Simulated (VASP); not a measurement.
## GW on Ta3N5

How does the gap of Ta3N5 change from the starting functional to GW? The cell has space group Cmcm. The start is a cell from a database of measured crystal structures.

Method: r2SCAN; plane waves and PAW (Ta_sv_GW, N_GW), in the first sound run; inputs show where later runs differ, in VASP 6.6.1.

This is a report of a sequence of runs, with most program output left out.

### 1. The starting structure

The structure is orthorhombic, space group Cmcm (No. 63). Conventional cell: a = 3.886 Å, b = 10.212 Å, c = 10.262 Å, α = 90.00°, β = 90.00°, γ = 90.00°. Ta has 6 N at 2.04 to 2.14 Å nearest. Ta has 6 N at 1.96 to 2.24 Å nearest. Nearest to N lie 4 Ta at 2.06 to 2.22 Å. N has 3 Ta at 1.96 to 2.04 Å nearest. Nearest to N lie 4 Ta at 2.03 to 2.24 Å. Farther neighbours and most contacts between anions are not listed.

As a file:

```
Ta N
1.0
     1.94310   -5.10590    0.00000
     1.94310    5.10590    0.00000
     0.00000    0.00000   10.26240
Ta N
6 10
Direct
  0.80290 0.19710 0.25000
  0.19710 0.80290 0.75000
  0.86545 0.13455 0.55906
  0.13455 0.86545 0.05906
  0.13455 0.86545 0.44094
  0.86545 0.13455 0.94094
  0.23678 0.76322 0.25000
  0.76322 0.23678 0.75000
  0.95299 0.04701 0.11949
  0.04701 0.95299 0.61949
  0.04701 0.95299 0.88051
  0.95299 0.04701 0.38051
  0.69138 0.30862 0.07378
  0.30862 0.69138 0.57378
  0.30862 0.69138 0.92622
  0.69138 0.30862 0.42622
```

### 2. Ground state

The orbitals come from a self-consistent r2SCAN run with a tight EDIFF and a narrow smearing. KPOINTS_OPT adds the bands along a path, which shows whether the mesh holds the band edges.

File INCAR:

```
SYSTEM = Ta3N5
PREC = Accurate
ENCUT = 450
EDIFF = 1E-08
NELM = 100
ISMEAR = 0
SIGMA = 0.01
LREAL = .FALSE.
ALGO = Normal
METAGGA = R2SCAN
LASPH = .TRUE.
NBANDS = 80
LORBIT = 11
LWAVE = .TRUE.
LCHARG = .FALSE.
KPAR = 2
```

File POSCAR:

```
Ta3N5
1.0
    1.9431000000     -5.1059000000      0.0000000000
    1.9431000000      5.1059000000      0.0000000000
    0.0000000000      0.0000000000     10.2624000000
Ta N
6 10
Direct
    0.8029000000      0.1971000000      0.2500000000
    0.1971000000      0.8029000000      0.7500000000
    0.8654500000      0.1345500000      0.5590600000
    0.1345500000      0.8654500000      0.0590600000
    0.1345500000      0.8654500000      0.4409400000
    0.8654500000      0.1345500000      0.9409400000
    0.2367800000      0.7632200000      0.2500000000
    0.7632200000      0.2367800000      0.7500000000
    0.9529900000      0.0470100000      0.1194900000
    0.0470100000      0.9529900000      0.6194900000
    0.0470100000      0.9529900000      0.8805100000
    0.9529900000      0.0470100000      0.3805100000
    0.6913800000      0.3086200000      0.0737800000
    0.3086200000      0.6913800000      0.5737800000
    0.3086200000      0.6913800000      0.9262200000
    0.6913800000      0.3086200000      0.4262200000
```

File KPOINTS:

```
Automatic mesh
0
Gamma
4 4 1
0 0 0
```

File KPOINTS_OPT:

```
Line mode
8
Line-mode
Reciprocal
  0.00000000   0.00000000   0.00000000 GAMMA
  0.28620643   0.28620643   0.00000000 X

  0.28620643   0.28620643   0.00000000 X
  0.00000000   0.50000000   0.00000000 S

  0.00000000   0.50000000   0.00000000 S
  0.00000000   0.50000000   0.50000000 R

  0.00000000   0.50000000   0.50000000 R
  0.28620643   0.28620643   0.50000000 A

  0.28620643   0.28620643   0.50000000 A
  0.00000000   0.00000000   0.50000000 Z

  0.00000000   0.00000000   0.50000000 Z
  0.00000000   0.00000000   0.00000000 GAMMA

  0.00000000   0.00000000   0.00000000 GAMMA
 -0.50000000   0.50000000   0.00000000 Y

 -0.50000000   0.50000000   0.00000000 Y
 -0.28620643   0.71379357   0.00000000 X1

 -0.28620643   0.71379357   0.00000000 X1
 -0.28620643   0.71379357   0.50000000 A1

 -0.28620643   0.71379357   0.50000000 A1
 -0.50000000   0.50000000   0.50000000 T

 -0.50000000   0.50000000   0.50000000 T
 -0.50000000   0.50000000   0.00000000 Y

  0.00000000   0.00000000   0.50000000 Z
 -0.50000000   0.50000000   0.50000000 T
```

PAW data sets: Ta_sv_GW and N_GW (PBE family, release 64).

The run is started by

```console
$ mpirun -np 16 vasp_std
```

The job ended after 9.1 min (16 MPI ranks of Intel Xeon Platinum 8259CL at 2.50GHz (Skylake/Cascade Lake), shared host; peak memory 4.1 GiB).

The PAW data sets were made with PBE, which is usual practice but a small mismatch for other functionals.

Numbers from this step:

```yaml
free_energy_toten: -418.5912 eV
fermi_energy: 6.556 eV
pressure: -1.420 GPa
least_gap_on_mesh_and_path: 1.543 eV
least_direct_gap_on_mesh_and_path: 1.795 eV
```

The highest empty bands on the path are converged less tightly, to about 0.1 eV. The electronic bands at the labelled points (eV, zero at the valence-band top; v1 is the highest filled band, c1 the lowest empty one):

```csv
point,v4,v3,v2,v1,c1,c2,c3,c4
Γ,-0.87,-0.58,-0.34,-0.04,1.78,2.07,2.46,2.80
0.43 of the way,-0.96,-0.67,-0.64,0.00,2.17,2.76,3.16,3.16
X,-1.51,-1.17,-0.90,-0.52,2.16,2.64,2.69,3.10
0.43 of the way,-1.25,-0.89,-0.82,-0.58,2.13,2.39,2.76,3.15
S,-1.13,-1.08,-0.61,-0.43,2.08,2.13,2.96,3.29
0.43 of the way,-1.00,-0.94,-0.61,-0.46,2.17,2.19,2.99,3.14
R,-0.80,-0.80,-0.56,-0.56,2.28,2.28,3.01,3.01
0.57 of the way,-1.06,-1.06,-0.76,-0.76,2.50,2.50,3.00,3.00
A,-1.21,-1.21,-1.03,-1.03,2.68,2.68,3.06,3.06
0.43 of the way,-0.95,-0.95,-0.51,-0.51,2.59,2.59,3.15,3.15
Z,-0.79,-0.79,-0.59,-0.59,1.95,1.95,2.83,2.83
0.43 of the way,-0.74,-0.66,-0.45,-0.44,1.85,2.03,2.61,2.85
Γ,-0.87,-0.58,-0.34,-0.04,1.78,2.07,2.46,2.80
0.43 of the way,-1.05,-0.69,-0.53,-0.12,1.67,2.43,2.54,2.67
Y,-1.02,-0.99,-0.84,-0.35,1.54,2.18,2.67,3.30
0.57 of the way,-0.91,-0.87,-0.87,-0.63,2.57,2.88,2.93,3.08
X1,-1.51,-1.17,-0.90,-0.52,2.16,2.64,2.69,3.10
0.57 of the way,-1.25,-1.15,-1.11,-0.73,2.41,2.70,2.85,3.17
A1,-1.21,-1.21,-1.03,-1.03,2.68,2.68,3.06,3.06
0.43 of the way,-1.03,-1.03,-0.71,-0.71,2.84,2.84,3.03,3.03
T,-1.25,-1.25,-0.65,-0.65,1.89,1.89,3.01,3.01
0.43 of the way,-1.23,-1.16,-0.74,-0.50,1.69,2.08,2.82,3.20
Y,-1.02,-0.99,-0.84,-0.35,1.54,2.18,2.67,3.30
jump to Z,-0.79,-0.79,-0.59,-0.59,1.95,1.95,2.83,2.83
0.57 of the way,-0.95,-0.95,-0.72,-0.72,1.96,1.96,3.07,3.07
T,-1.25,-1.25,-0.65,-0.65,1.89,1.89,3.01,3.01
```

Of the projections kept (Ta, N), the largest for each band there; the rest of the weight can lie on other orbitals:

```csv
point,v4,v3,v2,v1,c1,c2,c3,c4
Γ,N 0.85,N 0.84,N 0.88,N 0.84,Ta 0.97,Ta 0.91,Ta 0.92,Ta 0.97
X,N 0.77,N 0.78,N 0.71,N 0.86,Ta 0.90,Ta 0.81,Ta 0.83,Ta 0.91
S,N 0.84,N 0.81,N 0.74,N 0.84,Ta 0.92,Ta 0.94,Ta 0.96,Ta 0.89
R,N 0.83,N 0.83,N 0.80,N 0.80,Ta 0.91,Ta 0.91,Ta 0.87,Ta 0.87
A,N 0.71,N 0.71,N 0.79,N 0.79,Ta 0.77,Ta 0.77,Ta 0.82,Ta 0.82
Z,N 0.81,N 0.81,N 0.87,N 0.87,Ta 0.92,Ta 0.92,Ta 0.88,Ta 0.88
```

The cell has a gap of 1.54 eV on mesh and path. Spin-orbit coupling is left out, which can shift or reorder these edges. Forces of up to 0.40 eV/Å remain in these settings.

### 3. Empty bands

ALGO = Exact makes the empty bands from the converged ground state in one step. LOPTICS writes the k-derivatives of the orbitals (WAVEDER), which give the long-wavelength limit of the screening.

File INCAR:

```
SYSTEM = Ta3N5
PREC = Accurate
ENCUT = 450
ISMEAR = 0
SIGMA = 0.01
LREAL = .FALSE.
METAGGA = R2SCAN
LASPH = .TRUE.
NBANDS = 768
ALGO = Exact
NELM = 1
LWAVE = .TRUE.
LCHARG = .FALSE.
LOPTICS = .TRUE.
NEDOS = 1000
CSHIFT = 0.1
```

POSCAR is that of step 2.

KPOINTS is that of step 2.

The run is started by

```console
$ mpirun -np 16 vasp_std
```

The job ended after 3.3 min (16 MPI ranks; peak memory 7 GiB; 52 min of CPU time).

The gap is read at the computed k points alone, so it is an upper bound if they miss the band edges.

A gap read on the k-mesh alone can miss the band edges.

Numbers from this step:

```yaml
gap_on_the_k_mesh: 1.586 eV
least_direct_gap_on_the_k_mesh: 1.795 eV
```

WAVECAR now holds 768 bands for 128 electrons. Its independent-particle dielectric tensor has xx, yy, zz = 12.0, 9.9, 11.1 on this mesh, which isn't tested for convergence in mesh or bands and lacks local fields.

### 4. evGW0

This step: evGW0 on r2SCAN; plane waves and PAW (Ta_sv_GW, N_GW) (VASP 6.6.1).

The lowest NBANDSGW levels in G are updated for four passes while W stays fixed, so the result depends less on the starting levels.

File INCAR:

```
SYSTEM = Ta3N5
PREC = Accurate
ENCUT = 450
ISMEAR = 0
SIGMA = 0.01
LREAL = .FALSE.
METAGGA = R2SCAN
LASPH = .TRUE.
NBANDS = 768
ALGO = EVGW0
NELMGW = 4
ENCUTGW = 140
NOMEGA = 48
PRECFOCK = Fast
NBANDSGW = 80
LWAVE = .FALSE.
LCHARG = .FALSE.
```

POSCAR is that of step 3.

KPOINTS is that of step 3.

The run is started by

```console
$ mpirun -np 16 vasp_std
```

The job ended after 30 min (16 MPI ranks; peak memory 13 GiB; 7.9 h of CPU time).

Numbers from this step:

| Quantity | Value |
| --- | --- |
| quasiparticle gap on the mesh | 2.242 eV |
| smallest direct quasiparticle gap on the mesh | 2.486 eV |
| gap of the starting orbitals on the mesh | 1.586 eV |

QP gap by iteration, by row:

```csv
iteration,gap (eV),direct gap (eV)
1,2.136,2.378
2,2.226,2.47
3,2.24,2.484
4,2.242,2.486
```

GW takes the gap from 1.586 to 2.242 eV. The mesh misses a band edge: at the starting level the path gave a gap 0.04 eV smaller. Spin-orbit coupling is left out. The value holds for 768 bands, ENCUTGW = 140 eV and this mesh, and isn't shown to be converged in them. VASP warns that the automatic setting of its frequency mesh failed and advises more k points, so the value is in doubt.

### 5. QPGW0

This step: QPGW0 on r2SCAN; plane waves and PAW (Ta_sv_GW, N_GW) (VASP 6.6.1).

Here the orbitals are updated too, by diagonalising a Hermitian self-energy in the bands up to NBANDSGW.

Edit INCAR of step 4 so:

```diff
@@ -9,3 +9,3 @@
 NBANDS = 768
-ALGO = EVGW0
+ALGO = QPGW0
 NELMGW = 4
```

POSCAR is that of step 4.

KPOINTS is that of step 4.

The run is started by

```console
$ mpirun -np 16 vasp_std
```

It took 70 min on 16 MPI ranks; peak memory 17 GiB; 19 h of CPU time.

This step gave:

```yaml
quasiparticle_gap_on_the_mesh: 2.286 eV
smallest_direct_quasiparticle_gap_on_the_mesh: 2.532 eV
```

QP gap by iteration, by row:

```csv
iteration,gap (eV),direct gap (eV)
1,2.133,2.376
2,2.232,2.48
3,2.269,2.517
4,2.286,2.532
```

GW takes the gap from 1.586 to 2.286 eV. That is +44 meV against evGW0 on r2SCAN. The last pass still moved it by +16 meV. The mesh misses a band edge: at the starting level the path gave a gap 0.04 eV smaller. Spin-orbit coupling is left out. The value holds for 768 bands, ENCUTGW = 140 eV and this mesh, and isn't shown to be converged in them. VASP warns that the automatic setting of its frequency mesh failed and advises more k points, so the value is in doubt.

### 6. Orbitals for another starting point

This step: LDA; plane waves and PAW (Ta_sv_GW, N_GW) (VASP 6.6.1).

A hybrid converges faster from good orbitals, so a cheap LDA run writes WAVECAR first.

File INCAR:

```
SYSTEM = Ta3N5
PREC = Accurate
ENCUT = 450
EDIFF = 1E-05
NELM = 100
ISMEAR = 0
SIGMA = 0.01
LREAL = .FALSE.
ALGO = Normal
GGA = CA
NBANDS = 80
LORBIT = 11
LWAVE = .TRUE.
LCHARG = .FALSE.
KPAR = 2
NCORE = 8
```

POSCAR is that of step 5.

KPOINTS is that of step 5.

The run is started by

```console
$ mpirun -np 16 vasp_std
```

Wall time 17 s (16 MPI ranks); peak memory 2.3 GiB; 4.5 min of CPU time.

The PAW data sets were made with PBE, though LDA sets exist; this is a small mismatch.

Numbers from this step:

```yaml
free_energy_toten: -201.5211 eV
fermi_energy: 6.426 eV
pressure: -7.528 GPa
gap_on_the_k_mesh: 1.119 eV
least_direct_gap_on_the_k_mesh: 1.336 eV
```

### 7. Another starting point

This step: HSE06; plane waves and PAW (Ta_sv_GW, N_GW) (VASP 6.6.1).

To see how much the result owes to its start, the ground state is made again with HSE06. A small SIGMA keeps every occupation at zero or full.

File INCAR:

```
SYSTEM = Ta3N5
PREC = Accurate
ENCUT = 450
EDIFF = 1E-08
NELM = 100
ISMEAR = 0
SIGMA = 0.01
LREAL = .FALSE.
ALGO = Normal
LHFCALC = .TRUE.
AEXX = 0.25
GGA = PE
HFSCREEN = 0.2
LASPH = .TRUE.
NBANDS = 80
PRECFOCK = Fast
LORBIT = 11
LWAVE = .TRUE.
LCHARG = .FALSE.
KPAR = 2
```

POSCAR is that of step 6.

KPOINTS is that of step 6.

The run starts from files that an earlier step left in the folder.

The run is started by

```console
$ mpirun -np 16 vasp_std
```

The job ended after 19 min (16 MPI ranks; peak memory 5.9 GiB; 5.2 h of CPU time).

The k-mesh is coarse for exact exchange; levels may shift by about 0.1 eV on a finer one.

This step gave:

* free energy (TOTEN): -216.3672 eV
* Fermi energy: 6.133 eV
* gap on the k-mesh: 2.238 eV
* least direct gap on the k-mesh: 2.454 eV

### 8. Empty bands

File INCAR:

```
SYSTEM = Ta3N5
PREC = Accurate
ENCUT = 450
ISMEAR = 0
SIGMA = 0.01
LREAL = .FALSE.
LHFCALC = .TRUE.
AEXX = 0.25
GGA = PE
HFSCREEN = 0.2
LASPH = .TRUE.
NBANDS = 768
PRECFOCK = Fast
ALGO = Exact
NELM = 1
LWAVE = .TRUE.
LCHARG = .FALSE.
LOPTICS = .TRUE.
NEDOS = 1000
CSHIFT = 0.1
```

POSCAR is that of step 7.

KPOINTS is that of step 7.

The run starts from files that an earlier step left in the folder.

The run is started by

```console
$ mpirun -np 16 vasp_std
```

The job ended after 26 min (16 MPI ranks).

The run was cut off at its time limit.

More ranks or a longer limit would be the way on.

### 9. Summary

This step: GW series: evGW0 on r2SCAN, QPGW0 on r2SCAN; plane waves and PAW (VASP 6.6.1).

Derived from the runs above.

Cost is wall time times ranks on a shared host, with the step that makes the empty bands. GW runs:

```csv
level,bands,ENCUTGW (eV),NOMEGA,k mesh,starting gap (eV),quasiparticle gap (eV),direct gap (eV),cost (core minutes)
evGW0 on r2SCAN,768,140,48,4x4x1,1.586,2.242,2.486,527.5
QPGW0 on r2SCAN,768,140,48,4x4x1,1.586,2.286,2.532,1165
```

### 10. What came out

```yaml
evgw0_on_r2scan_768_bands_encutgw_140_ev_nomega_48_mesh_4x4x1: 1.586 → 2.242 eV
qpgw0_on_r2scan_768_bands_encutgw_140_ev_nomega_48_mesh_4x4x1: 1.586 → 2.286 eV
```

evGW0 gives a quasiparticle gap of 2.242 eV on the mesh, 0.66 eV over the r2SCAN gap on the same mesh. On mesh and path the starting valence top lies at (0.123, 0.123, 0) and the conduction bottom at (0.5, 0.5, 0), so the starting gap is indirect. The GW mesh misses an edge: at the starting level the gap along the path is 0.04 eV smaller, and with that offset the quasiparticle gap would be about 2.20 eV. Over the final values of the levels run here the gap spans 2.24 to 2.29 eV. In evGW0 the first pass, which is the one-shot result, gives 2.136 eV and pass 4 gives 2.242 eV; the last pass changed the gap by +2 meV, so the loop is converged. In QPGW0 the first pass gives 2.133 eV and pass 4 gives 2.286 eV; the last pass changed the gap by +16 meV, so more passes would move it further. Bands, response cutoff and mesh weren't tested for convergence. On a mesh this coarse the value is a test of cost more than a converged gap. The empty bands run ended without a result (timeout). Spin-orbit coupling is left out; with Ta in the cell it can split or shift band edges, by an amount that depends on which atoms form them and isn't tested here. The atoms weren't relaxed and carry forces of up to 0.40 eV/Å at r2SCAN in the first static run, so the numbers belong to the given coordinates, and a relaxation would change them. VASP warned that the automatic setting of its frequency mesh failed, and advised more k points, in all GW runs. Those values are in doubt. Not tabulated here, as repeats of values shown or as unfit to read for their mesh, reference level or band range: eps2 curves (empty bands); eps1 curves and static values (empty bands).

### Rerun on a finer frequency grid

One thing was left open. The log of the run of step 4 says:

```text
 -----------------------------------------------------------------------------
|                                                                             |
|           W    W    AA    RRRRR   N    N  II  N    N   GGGG   !!!           |
|           W    W   A  A   R    R  NN   N  II  NN   N  G    G  !!!           |
|           W    W  A    A  R    R  N N  N  II  N N  N  G       !!!           |
|           W WW W  AAAAAA  RRRRR   N  N N  II  N  N N  G  GGG   !            |
|           WW  WW  A    A  R   R   N   NN  II  N   NN  G    G                |
|           W    W  A    A  R    R  N    N  II  N    N   GGGG   !!!           |
|                                                                             |
|     Automatic setting of frequency mesh for GW failed. Frequency mesh       |
|     properly not suitable for determining QP energies. Consider             |
|     increasing number of kpoints.                                           |
|                                                                             |
 -----------------------------------------------------------------------------
```

With NOMEGA = 48 and the range left to VASP, the grid reaches 412 eV, and near 10 eV its points lie 0.91 eV apart. Its first step, 1.05 eV, is too large beside a starting gap of 1.59 eV. The warning suggests more k points, but the grid itself can be refined on the same mesh. Unless CSHIFT is set, fewer frequencies also mean a wider broadening of the response, and a wide broadening shifts the quasiparticle levels.

The rerun takes more frequencies, sets the end of the grid's dense part (OMEGAMAX), and fixes CSHIFT so that grid and broadening can be tested one at a time. After a fresh ground state and empty bands, the GW step runs with these changes:

```diff
-NOMEGA = 48
+NOMEGA = 384
+MAXMEM = 1400
+OMEGAMAX = 30
+CSHIFT = 0.2
```

MAXMEM only caps each rank's memory. Started by `mpirun -np 32 vasp_std`, it gives these band edges in OUTCAR:

```text
 k-point   1 :       0.0000    0.0000    0.0000
  band No. old QP-enery  QP-energies   sigma(KS)   T+V_ion+V_H  V^pw_x(r,r')   Z            occupation Imag(sigma)
    ...
     64       6.3697       6.3707     -17.5947      23.9656     -20.3109       0.7583       2.0000       0.0357
    ...
 k-point   7 :       0.5000    0.5000    0.0000
  band No. old QP-enery  QP-energies   sigma(KS)   T+V_ion+V_H  V^pw_x(r,r')   Z            occupation Imag(sigma)
    ...
     65       8.3694       8.3720     -13.8594      22.2321      -9.2561       0.7841       0.0000      -0.0431
```

One finer run alone wouldn't show convergence, so it is part of a series:

| run | NOMEGA | OMEGAMAX (eV) | CSHIFT (eV) | spacing near 10 eV (eV) | grid warning | gap (eV) | wall time |
| --- | --- | --- | --- | --- | --- | --- | --- |
| first run | 48 | default | default | 0.91 | yes | 2.242 | 30 min |
| the same again | 48 | default | default | 0.91 | yes | 2.243 | 23 min |
| test | 192 | 30 | 0.4 | 0.31 | no | 2.023 | 41 min |
| test | 192 | 30 | 0.2 | 0.31 | no | 2.001 | 53 min |
| rerun | 384 | 30 | 0.2 | 0.15 | no | 2.001 | 54 min |

Doubling the grid from 192 to 384 points moves the gap by under 1 meV, and the warning is gone. Halving the broadening from 0.4 to 0.2 eV moves it by 22 meV. The rerun is thus converged in the frequency integration to about 0.02 eV. The first run was on 16 MPI ranks of Intel Xeon Platinum 8259CL at 2.50GHz (Skylake/Cascade Lake), shared host. The new runs used another build of VASP 6.6.1, on 32 MPI ranks of AMD EPYC (Zen 4) in a virtual machine, shared host.

These two GW runs were repeated in this way:

| run | first gap (eV) | rerun (eV) | change (eV) | direct gap (eV) | NOMEGA | last doubling (eV) | wall time, on various hosts |
| --- | --- | --- | --- | --- | --- | --- | --- |
| evGW0 on r2SCAN (step 4) | 2.242 | 2.001 | -0.240 | 2.486 → 2.247 | 48 → 384 | 0.000 | 30 min (16 ranks) → 54 min (32 ranks) |
| QPGW0 on r2SCAN (step 5) | 2.286 | 2.076 | -0.210 | 2.532 → 2.321 | 48 → 384 | +0.002 | 70 min (16 ranks) → 85 min (16 ranks) |

The gaps move by -0.240 to -0.210 eV. The reruns' values replace the first ones, but for the doubts below. Any other number above that rests on the quasiparticle levels is still that of the coarse grid. The reruns keep the bands, response cutoff and k mesh of the first, so they say nothing about convergence in those.

- QPGW0 on r2SCAN (step 5). Iterated levels are sensitive to grid and broadening: over the finer runs of its series the gap ranges from 2.07 to 2.09 eV and the direct gap from 2.32 to 2.34 eV, so the rerun's is at least that uncertain. The last of its 4 passes still moves the gap by 0.03 eV, so it hasn't reached self-consistency.

[Lines on the potential files, build, host, timing and source positions are cut from VASP's logs without a mark.]

[Logs are printed without paths, hosts, clocks, repeated set-up lines and the standing remarks that a program may print on its own settings, such as how far it seeks lower states.]

[Hosts, paths, dates, database ids (printed as entryN), source tags and the programs' standing remarks are cut or masked in the printed files.]

[Pressures printed for these runs are not shown converged in the cutoff: they can be off by several GPa and have the wrong sign.]
